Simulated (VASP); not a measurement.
# LiSe4 (P4/mmm) in VASP: notebook

Runs on LiSe4. Level: PBE+D3(BJ). Tasks: single point, relaxation of cell and atoms.

All numbers are computed with VASP 6.6.1; they aren't measurements. Logs are shortened: lines on timing, memory, paths and dates and some standing lists are left out, and cuts for length are marked.

### Step 1. The cell of the first run

Symmetry: P4/mmm, No. 123, tetragonal system. The conventional cell has a = 5.382 Å, b = 5.382 Å, c = 3.823 Å, α = 90.00°, β = 90.00°, γ = 90.00°. Within 3.6 Å of Li (site symmetry 4/mmm) lie 8 Se at 2.75 Å. Se (site symmetry m2m) has 4 Se at 2.59 to 2.79 Å and 2 Li at 2.75 Å within 3.4 Å.

### Step 2. Single point, PBE+D3(BJ)

Input file INCAR:

```
SYSTEM = LiSe4
PREC = Accurate
ENCUT = 520
EDIFF = 1E-6
ISMEAR = 0
SIGMA = 0.1
LREAL = .False.
LASPH = .True.
NELM = 100
ALGO = Normal
ISIF = 2
LWAVE = .False.
LCHARG = .True.
GGA = PE
IVDW = 12
LELF = .True.
LVHAR = .True.
NBANDS = 22
```

Input file KPOINTS:

```
regular mesh
0
Gamma
  8 8 10
  0 0 0
```

Input file POSCAR:

```
LiSe4
1.0
    5.3821299838      0.0000000000      0.0000000000
    0.0000000000      5.3821299838      0.0000000000
    0.0000000000      0.0000000000      3.8225327149
Li Se
1 4
Direct
    0.5000000000      0.5000000000      0.5000000000
    0.2405532847      0.7594467153      0.0000000000
    0.2405532847      0.2405532847      0.0000000000
    0.7594467153      0.7594467153      0.0000000000
    0.7594467153      0.2405532847      0.0000000000
```

Potentials or basis: VASP PAW PBE potentials, release 64 (Li_sv, Se).

Run with:

```console
$ cat potpaw_PBE.64/Li_sv/POTCAR potpaw_PBE.64/Se/POTCAR > POTCAR
$ mpirun -np 1 vasp_std > vasp.out
```

OUTCAR:

```text
SYSTEM = LiSe4
   PREC = Accurate
   ENCUT = 520
   EDIFF = 1E-6
   ISMEAR = 0
   LREAL = .False.
   LASPH = .True.
   NELM = 100
   ISIF = 2
   GGA = PE
   IVDW = 12
 IVDW          = 12

 ion  position               nearest neighbor table
   1  0.500  0.500  0.500-
   2  0.241  0.759  0.000-   3 2.59   4 2.59   4 2.79   3 2.79
   3  0.241  0.241  0.000-   2 2.59   5 2.59   5 2.79   2 2.79
   4  0.759  0.759  0.000-   2 2.59   5 2.59   5 2.79   2 2.79
   5  0.759  0.241  0.000-   3 2.59   4 2.59   4 2.79   3 2.79

  LATTYP: Found a simple tetragonal cell.
 ALAT       =     5.3821299838
 C/A-ratio  =     0.7102267553

  Lattice vectors:

 A1 = (   5.3821299838,   0.0000000000,   0.0000000000)
 A2 = (   0.0000000000,   5.3821299838,   0.0000000000)
 A3 = (   0.0000000000,   0.0000000000,   3.8225327149)

Analysis of symmetry for initial positions (statically):
=====================================================================
 Subroutine PRICEL returns:
 Original cell was already a primitive cell.

 Routine SETGRP: Setting up the symmetry group for a
 simple tetragonal supercell.

 Subroutine GETGRP returns: Found 16 space group operations
 (whereof 16 operations were pure point group operations)
 out of a pool of 16 trial point group operations.

The static configuration has the point symmetry D_4h.

Analysis of symmetry for dynamics (positions and initial velocities):
=====================================================================
 Subroutine PRICEL returns:
 Original cell was already a primitive cell.

 Routine SETGRP: Setting up the symmetry group for a
 simple tetragonal supercell.

 Subroutine GETGRP returns: Found 16 space group operations
 (whereof 16 operations were pure point group operations)
 out of a pool of 16 trial point group operations.

The dynamic configuration has the point symmetry D_4h.

 Subroutine INISYM returns: Found 16 space group operations
 (whereof 16 operations are pure point group operations),
 and found     1 'primitive' translations

----------------------------------------------------------------------------------------

                                     Primitive cell

  volume of cell :     110.7285

  direct lattice vectors                    reciprocal lattice vectors
     5.382129984  0.000000000  0.000000000     0.185800046  0.000000000  0.000000000
     0.000000000  5.382129984  0.000000000     0.000000000  0.185800046  0.000000000
     0.000000000  0.000000000  3.822532715     0.000000000  0.000000000  0.261606656

  length of vectors
     5.382129984  5.382129984  3.822532715     0.185800046  0.185800046  0.261606656

  position of ions in fractional coordinates (direct lattice)
     0.500000000  0.500000000  0.500000000
     0.240553285  0.759446715  0.000000000
     0.240553285  0.240553285  0.000000000
     0.759446715  0.759446715  0.000000000
     0.759446715  0.240553285  0.000000000

  ion indices of the primitive-cell ions
   primitive index   ion index
                 1           1
                 2           2
                 3           3
                 4           4
                 5           5

----------------------------------------------------------------------------------------

 KPOINTS: regular mesh

Automatic generation of k-mesh.
 Grid dimensions read from file:
 generate k-points for:    8    8   10

 Generating k-lattice:

  Cartesian coordinates                     Fractional coordinates (reciprocal lattice)
     0.023225006  0.000000000  0.000000000     0.125000000  0.000000000  0.000000000
     0.000000000  0.023225006  0.000000000     0.000000000  0.125000000  0.000000000
     0.000000000  0.000000000  0.026160666     0.000000000  0.000000000  0.100000000

  Length of vectors
     0.023225006  0.023225006  0.026160666

  Shift w.r.t. Gamma in fractional coordinates (k-lattice)
     0.000000000  0.000000000  0.000000000

 Subroutine IBZKPT returns following result:
 ===========================================

 Found     90 irreducible k-points:

 Following reciprocal coordinates:
            Coordinates               Weight
  0.000000  0.000000  0.000000      1.000000
  0.125000  0.000000  0.000000      4.000000
  0.250000  0.000000  0.000000      4.000000
  0.375000  0.000000  0.000000      4.000000
  0.500000  0.000000  0.000000      2.000000
  0.125000  0.125000  0.000000      4.000000
[... 16 lines left out ...]
  0.375000  0.125000  0.100000     16.000000
  0.500000  0.125000  0.100000      8.000000
 [... further k-points ...]
   k-points           NKPTS =     90   k-points in BZ     NKDIM =     90   number of bands    NBANDS=     22
   number of dos      NEDOS =    301   number of ions     NIONS =      5
   total plane-waves  NPLWV =  44800
   dimension x,y,z NGX =    40 NGY =   40 NGZ =   28
   dimension x,y,z NGXF=    80 NGYF=   80 NGZF=   56
   ions per type =               1   4
   NGX,Y,Z   is equivalent  to a cutoff of  12.36, 12.36, 12.18 a.u.
   NGXF,Y,Z  is equivalent  to a cutoff of  24.71, 24.71, 24.35 a.u.
 SYSTEM =  LiSe4
   PREC   = accura    normal or accurate (medium, high low for compatibility)
   ISTART =      0    job   : 0-new  1-cont  2-samecut
   ICHARG =      2    charge: 1-file 2-atom 10-const
   ISPIN  =      1    spin polarized calculation?
   LNONCOLLINEAR =      F non collinear calculations
   LSORBIT =      F    spin-orbit coupling
   LASPH  =      T    aspherical Exc in radial PAW
   ENCUT  =  520.0 eV  38.22 Ry    6.18 a.u.  10.01 10.01  7.11*2*pi/ulx,y,z
   NELM   =    100;   NELMIN=  2; NELMDL= -5     # of ELM steps
   EDIFF  = 0.1E-05   stopping-criterion for ELM
   LREAL  =      F    real-space projection
   EDIFFG = 0.1E-04   stopping-criterion for IOM
   NSW    =      0    number of steps for IOM
   IBRION =     -1    ionic relax: 0-MD 1-quasi-New 2-CG
   NFREE  =      0    steps in history (QN), initial steepest desc. (CG)
   ISIF   =      2    stress and relaxation
   ISYM   =      2    0-nonsym 1-usesym 2-fastsym
   POTIM  = 0.5000    time-step for ionic-motion
   TEBEG  =    0.0;   TEEND  =   0.0 temperature during run
   PSTRESS=    0.0 pullay stress
   NELECT =      27.0000    total number of electrons
   NUPDOWN=      -1.0000    fix difference up-down
   EMIN   =  10.00;   EMAX   =-10.00  energy-range for DOS
   EFERMI =   0.00;   METHOD = LEGACY
   ISMEAR =     0;   SIGMA  =   0.10  broadening in eV -4-tet -1-fermi 0-gaus
   EFERMI_NEDOS =   21; number of points for ismear=-14 and -15
   IALGO  =     38    algorithm
   IMIX   =      4    mixing-type and parameters
     AMIX     =   0.40;   BMIX     =  1.00
     AMIX_MAG =   1.60;   BMIX_MAG =  1.00
  volume/ion in A,a.u.               =      22.15       149.45
  Fermi-wavevector in a.u.,A,eV,Ry     =   1.022766  1.932747 14.232375  1.046050
  Thomas-Fermi vector in A             =   2.156463
   LORBIT       =      0    0 simple, 1 ext, 2 COOP (PROOUT), +10 PAW based schemes
   GGA     = PE    functional components
   LHFCALC =     F    Hartree Fock is set to
   AEXX    =    0.0000 exact exchange contribution
   IVDW    =    12    specifies the selected vdW correction
   LEPSILON=     F    determine dielectric tensor
   LRPA    =     F    only Hartree local field effects (RPA)
 non-spin polarized calculation
 Gauss-broadening in eV      SIGMA  =   0.10
  energy-cutoff  :      520.00
  volume of cell :      110.73
 maximum number of plane-waves:      3004
   NGX = 21   NGY = 21   NGZ = 15

 number of electron      27.0000002 magnetization

 Free energy of the ion-electron system (eV)
  ---------------------------------------------------
  ext. energy  EPLUGINS =         0.00000000
  ---------------------------------------------------
  free energy    TOTEN  =       -17.10311699 eV

  energy without entropy =      -17.09248353  energy(sigma->0) =      -17.09780026

 E-fermi :   3.3259     XC(G=0):  -9.1841

 val. band max:        3.3136680339   @ k =   0.3750   0.0000   0.2000
 cond. band min:       3.3422136850   @ k =   0.5000   0.0000   0.1000
 fundamental gap:      0.0285456511
 Fermi energy:         3.3259488324

 k-point     1 :       0.0000    0.0000    0.0000
  band No.  band energies     occupation
      1     -42.5767      2.00000
      2     -12.2342      2.00000
      3      -9.4655      2.00000
      4      -9.4655      2.00000
      5      -6.5444      2.00000
      6      -3.5743      2.00000
[... 14 lines left out ...]
     21      10.0120      0.00000
     22      10.0120      0.00000

 k-point     2 :       0.1250    0.0000    0.0000
  band No.  band energies     occupation
      1     -42.5766      2.00000
      2     -12.1686      2.00000
      3      -9.6481      2.00000
      4      -9.3986      2.00000
      5      -6.7495      2.00000
      6      -3.4327      2.00000
[... 14 lines left out ...]
     21       9.7350      0.00000
     22      10.0764      0.00000

 k-point     3 :       0.2500    0.0000    0.0000
  band No.  band energies     occupation
      1     -42.5766      2.00000
      2     -11.9757      2.00000
      3     -10.0914      2.00000
      4      -9.2015      2.00000
      5      -7.2346      2.00000
      6      -3.2173      2.00000
[... 14 lines left out ...]
     21       9.9767      0.00000
     22      10.2507      0.00000
[... 476 lines left out ...]
 k-point    23 :       0.3750    0.1250    0.1000
  band No.  band energies     occupation
      1     -42.5766      2.00000
      2     -11.5854      2.00000
      3     -10.5222      2.00000
      4      -9.0536      2.00000
      5      -7.9554      2.00000
      6      -2.5719      2.00000
[... 14 lines left out ...]
     21      10.2456      0.00000
     22      10.6947      0.00000

 k-point    24 :       0.5000    0.1250    0.1000
  band No.  band energies     occupation
      1     -42.5766      2.00000
      2     -11.3253      2.00000
      3     -10.8646      2.00000
      4      -8.7877      2.00000
      5      -8.3109      2.00000
      6      -2.3055      2.00000
[... 14 lines left out ...]
     21      10.7623      0.00000
     22      10.7653      0.00000

 [... further k-points ...]

------------------------ aborting loop because EDIFF is reached ----------------------------------------

 Edisp (eV)   -1.62494

 E8    (eV) :    -0.6637

  FORCE on cell =-STRESS in cart. coord.  units (eV):
  Direction    XX          YY          ZZ          XY          YZ          ZX
  --------------------------------------------------------------------------------------
  -------------------------------------------------------------------------------------
  Total       0.03081     0.03081     0.01861     0.00000    -0.00000     0.00000
  in kB       0.44575     0.44575     0.26922     0.00000    -0.00000     0.00000
  external pressure =        0.39 kB  Pullay stress =        0.00 kB

 VOLUME and BASIS-vectors are now :
 -----------------------------------------------------------------------------
  energy-cutoff  :      520.00
  volume of cell :      110.73
      direct lattice vectors                 reciprocal lattice vectors
     5.382129984  0.000000000  0.000000000     0.185800046  0.000000000  0.000000000
     0.000000000  5.382129984  0.000000000     0.000000000  0.185800046  0.000000000
     0.000000000  0.000000000  3.822532715     0.000000000  0.000000000  0.261606656

 POSITION                                       TOTAL-FORCE (eV/Angst)
 -----------------------------------------------------------------------------------
      2.69106      2.69106      1.91127         0.000000      0.000000     -0.000000
      1.29469      4.08744      0.00000         0.005043     -0.005043     -0.000000
      1.29469      1.29469      0.00000         0.005043      0.005043     -0.000000
      4.08744      4.08744      0.00000        -0.005043     -0.005043     -0.000000
      4.08744      1.29469      0.00000        -0.005043      0.005043      0.000000
 -----------------------------------------------------------------------------------
    total drift:                                0.000000      0.000000     -0.000000

  FREE ENERGIE OF THE ION-ELECTRON SYSTEM (eV)
  ---------------------------------------------------
  free  energy   TOTEN  =       -18.7280603279 eV

  energy  without entropy=      -18.7174268715  energy(sigma->0) =      -18.72274360
```

Run time: 2.9 min. Hardware: 1 thread of Intel Xeon Platinum 8375C at 2.90GHz (Ice Lake), shared host; peak memory 0.32 GiB.

Results:

```
Free energy                : -18.7281 eV
Largest force              : 0.007 eV/Å
Dispersion energy per atom : -0.325 eV
```

Forces on the atoms (eV/Å):
```
Li   0.000  0.000  0.000
Se   0.005 -0.005  0.000
Se   0.005  0.005  0.000
Se  -0.005 -0.005  0.000
Se  -0.005  0.005  0.000
```

Levels at points of the mesh, in eV from the Fermi level:
```
           k point  band 10  band 11  band 12  band 13  band 14  band 15  band 16  band 17
(0.00, 0.00, 0.00)    -2.95    -0.54    -0.54     1.56     3.19     3.19     3.56     3.67
(0.50, 0.00, 0.00)    -2.01    -1.97    -0.76     0.07     0.23     0.45     3.88     4.12
(0.50, 0.50, 0.00)    -1.24    -1.24    -1.24    -1.21    -1.09    -1.05    -0.96    -0.96
(0.00, 0.00, 0.50)    -4.22    -2.64    -2.64    -0.03     3.39     3.39     3.74     3.83
(0.50, 0.00, 0.50)    -2.77    -2.04    -1.69    -1.57    -0.56     0.37     4.04     4.35
(0.50, 0.50, 0.50)    -2.29    -1.91    -1.91    -1.76    -1.06    -0.98    -0.94    -0.94
```

Caveat: the cutoff is under 1.25 times the usual one of these potentials, so pressure, stress and relaxed cells hold a basis-set (Pulay) error; pairwise dispersion overbinds metals, which lowers pressure and volume.

### Step 3. Relaxation of cell and atoms, PBE+D3(BJ)

This run uses another cell than the first one, of 22.24 Å³/atom, 1.004 times its volume.

Input file INCAR:

```
SYSTEM = LiSe4
PREC = Accurate
ENCUT = 600
EDIFF = 1E-6
ISMEAR = 0
SIGMA = 0.1
LREAL = .FALSE.
LASPH = .TRUE.
NELM = 100
ALGO = Normal
ISIF = 3
LWAVE = .FALSE.
LCHARG = .FALSE.
GGA = PE
IVDW = 12
IBRION = 2
NSW = 100
EDIFFG = -0.01
```

Input file KPOINTS:

```
Automatic mesh
0
G
  8 8 10
  0 0 0
```

Input file POSCAR:

```
LiSe4
1.0
    5.3974257779      0.0000000000      0.0000000000
    0.0000000000      5.3974257779      0.0000000000
    0.0000000000      0.0000000000      3.8174345546
Li Se
1 4
Direct
    0.5000000000      0.5000000000      0.5000000000
    0.2421005842      0.7578994158      0.0000000000
    0.2421005842      0.2421005842      0.0000000000
    0.7578994158      0.7578994158      0.0000000000
    0.7578994158      0.2421005842      0.0000000000
```

Potentials or basis: VASP PAW PBE potentials, release 64 (Li_sv, Se).

Run with:

```console
$ cat potpaw_PBE.64/Li_sv/POTCAR potpaw_PBE.64/Se/POTCAR > POTCAR
$ mpirun -np 1 vasp_std > vasp.out
```

Wall time 9.1 min (1 thread of Intel Xeon Platinum 8375C at 2.90GHz (Ice Lake), shared host); peak memory 0.38 GiB.

Results (log left out):

```
Free energy                            : -18.7278 eV
Relaxed volume                         : 22.16 Å³/atom
Relaxed cell                           : a = 5.380 Å, b = 5.380 Å, c = 3.828 Å, α = 90.00°, β = 90.00°, γ = 90.00°
Space group after relaxing (to 0.05 Å) : P4/mmm (No. 123)
Energy gained by relaxing              : 0.4 meV/atom
Ionic steps                            : 5
Pressure after relaxing                : 0.0 GPa
Largest force after relaxing           : 0.009 eV/Å
Dispersion energy per atom             : -0.325 eV
```

Forces on the atoms (eV/Å):
```
Li   0.000  0.000  0.000
Se  -0.006  0.006  0.000
Se  -0.006 -0.006  0.000
Se   0.006  0.006  0.000
Se   0.006 -0.006  0.000
```

Step by step:
```csv
step,energy change (eV),largest force (eV/Å),pressure (GPa),volume (Å³)
1,0.0000,0.0411,-0.44,111.21
2,-0.0015,0.0226,0.23,110.22
3,-0.0017,0.0276,0.06,110.47
4,-0.0019,0.0231,0.05,110.55
5,-0.0022,0.0086,0.02,110.78
```

Final structure:
```
CELL_PARAMETERS angstrom
5.37980 0.00000 0.00000
0.00000 5.37980 0.00000
0.00000 0.00000 3.82779
ATOMIC_POSITIONS crystal
Li 0.50000 0.50000 0.50000
Se 0.24118 0.75882 0.00000
Se 0.24118 0.24118 0.00000
Se 0.75882 0.75882 0.00000
Se 0.75882 0.24118 0.00000
```

Levels at points of the mesh, in eV from the Fermi level:
| k point | band 10 | band 11 | band 12 | band 13 | band 14 | band 15 | band 16 | band 17 |
| --- | --- | --- | --- | --- | --- | --- | --- | --- |
| (0.00, 0.00, 0.00) | -2.96 | -0.55 | -0.55 | 1.56 | 3.20 | 3.20 | 3.55 | 3.68 |
| (0.50, 0.00, 0.00) | -2.00 | -1.99 | -0.72 | 0.05 | 0.24 | 0.43 | 3.91 | 4.12 |
| (0.50, 0.50, 0.00) | -1.29 | -1.24 | -1.24 | -1.19 | -1.11 | -1.09 | -0.96 | -0.96 |
| (0.00, 0.00, 0.50) | -4.22 | -2.64 | -2.64 | -0.02 | 3.40 | 3.40 | 3.75 | 3.83 |
| (0.50, 0.00, 0.50) | -2.74 | -2.06 | -1.69 | -1.54 | -0.52 | 0.35 | 4.06 | 4.36 |
| (0.50, 0.50, 0.50) | -2.24 | -1.89 | -1.89 | -1.71 | -1.09 | -1.02 | -0.95 | -0.95 |

Caveat: the cutoff is under 1.25 times the usual one of these potentials, so pressure, stress and relaxed cells hold a basis-set (Pulay) error; the bands computed are all filled at some k points, so no gap is given.

### Step 4. Single point, PBE+D3(BJ)

This run uses another cell than the first one, of 22.24 Å³/atom, 1.004 times its volume.

Input file INCAR:

```
SYSTEM = LiSe4
PREC = Accurate
ENCUT = 520
EDIFF = 1E-7
ISMEAR = 0
SIGMA = 0.1
LREAL = .False.
LASPH = .True.
NELM = 100
ALGO = Normal
ISIF = 2
LWAVE = .False.
LCHARG = .False.
GGA = PE
IVDW = 12
NBANDS = 22
```

Input file KPOINTS:

```
Automatic mesh
0
Gamma
  4 4 6
  0 0 0
```

POSCAR is that of step 3.

Run with:

```console
$ cat potpaw_PBE.64/Li_sv/POTCAR potpaw_PBE.64/Se/POTCAR > POTCAR
$ mpirun -np 1 vasp_std > vasp.out
```

Run time: 68 s. Hardware: 1 thread of Intel Xeon Platinum 8375C at 2.90GHz (Ice Lake), shared host; peak memory 0.22 GiB.

Results (log left out):

```
Free energy                : -18.8714 eV
Largest force              : 0.026 eV/Å
Dispersion energy per atom : -0.324 eV
```

Forces in eV/Å, atoms in the order of the input:
```
Li   0.000  0.000  0.000
Se   0.018 -0.018  0.000
Se   0.018  0.018  0.000
Se  -0.018 -0.018  0.000
Se  -0.018  0.018  0.000
```

Levels at points of the mesh, in eV from the Fermi level:
```tsv
k point	band 11	band 12	band 13	band 14	band 15	band 16
(0.00, 0.00, 0.00)	-0.43	-0.43	1.63	3.23	3.23	3.68
(0.50, 0.00, 0.00)	-1.84	-0.61	0.06	0.36	0.51	3.95
(0.50, 0.50, 0.00)	-1.18	-1.18	-1.10	-1.02	-1.00	-0.84
(0.00, 0.00, 0.50)	-2.56	-2.56	0.03	3.44	3.44	3.86
(0.50, 0.00, 0.50)	-2.00	-1.64	-1.46	-0.40	0.36	4.10
(0.50, 0.50, 0.50)	-1.77	-1.77	-1.56	-1.07	-0.99	-0.88
```

Caveat: the cutoff is under 1.25 times the usual one of these potentials, so pressure, stress and relaxed cells hold a basis-set (Pulay) error; pairwise dispersion overbinds metals, which lowers pressure and volume.

### Step 5. Summary

```csv
task,cell,k mesh,cutoff (eV),gap on the mesh (eV),largest force (eV/Å)
single point,"a = 5.382, b = 5.382, c = 3.823 Å, 5 atoms",8 × 8 × 10,520,none,0.01
relaxation of cell and atoms,"relaxed from a = 5.397, b = 5.397, c = 3.817 Å, 5 atoms",8 × 8 × 10,600,-,0.01
single point,"a = 5.397, b = 5.397, c = 3.817 Å, 5 atoms",4 × 4 × 6,520,none,0.03
```

Alike in all rows: level PBE+D3(BJ); potentials or basis VASP PAW PBE potentials, release 64 (Li_sv, Se); no spin polarisation; smearing gaussian 0.1 eV.

Caveats: the cutoff is under 1.25 times the usual one of these potentials, so pressure, stress and relaxed cells hold a basis-set (Pulay) error; pairwise dispersion overbinds metals, which lowers pressure and volume (some runs); the bands computed are all filled at some k points, so no gap is given (some runs).

Total energies depend on the potentials used, so only differences within one code and one set of settings carry meaning.

In VASP's log, the TOTEN of an electronic step leaves out the dispersion correction, which the final TOTEN includes.

Follow-up:

There is a warning in the output of one of the VASP runs behind these results (LiSe4, PBE+D3(BJ), 8×8×10 mesh):

```
Your highest band is occupied at some k-points! Unless you are
performing a calculation for an insulator or semiconductor, without
unoccupied bands, you have included TOO FEW BANDS!! Please increase
the parameter NBANDS in file INCAR to ensure that the highest band
is unoccupied at all k-points. It is always recommended to include
a few unoccupied bands to accelerate the convergence of
molecular-dynamics runs (even for insulators or semiconductors),
since the presence of unoccupied bands improves wavefunction
prediction and helps to suppress 'band-crossings'.
```

With 17 bands the highest one wasn't always empty. A run without an empty band can't tell whether further states should be occupied, and if they should, its results are off.

So the calculation was run again with this line in the INCAR, all else as before:

```
NBANDS = 24
```

The warning no longer appears.

|  | first run | second run |
| --- | --- | --- |
| energy per atom, σ → 0 (eV) | -3.7445 | -3.7445 |
| relaxed volume per atom (Å³) | 22.16 | 22.18 |
| relaxed length of the first cell vector (Å) | 5.380 | 5.381 |
| relaxed length of the third cell vector (Å) | 3.828 | 3.830 |

Here the values hardly move, which could only be known by checking.

Both runs used VASP 6.6.1, the later one in a build with local bug fixes. The second took 13 min on one core of an Intel Xeon Platinum 8375C, on a shared host.
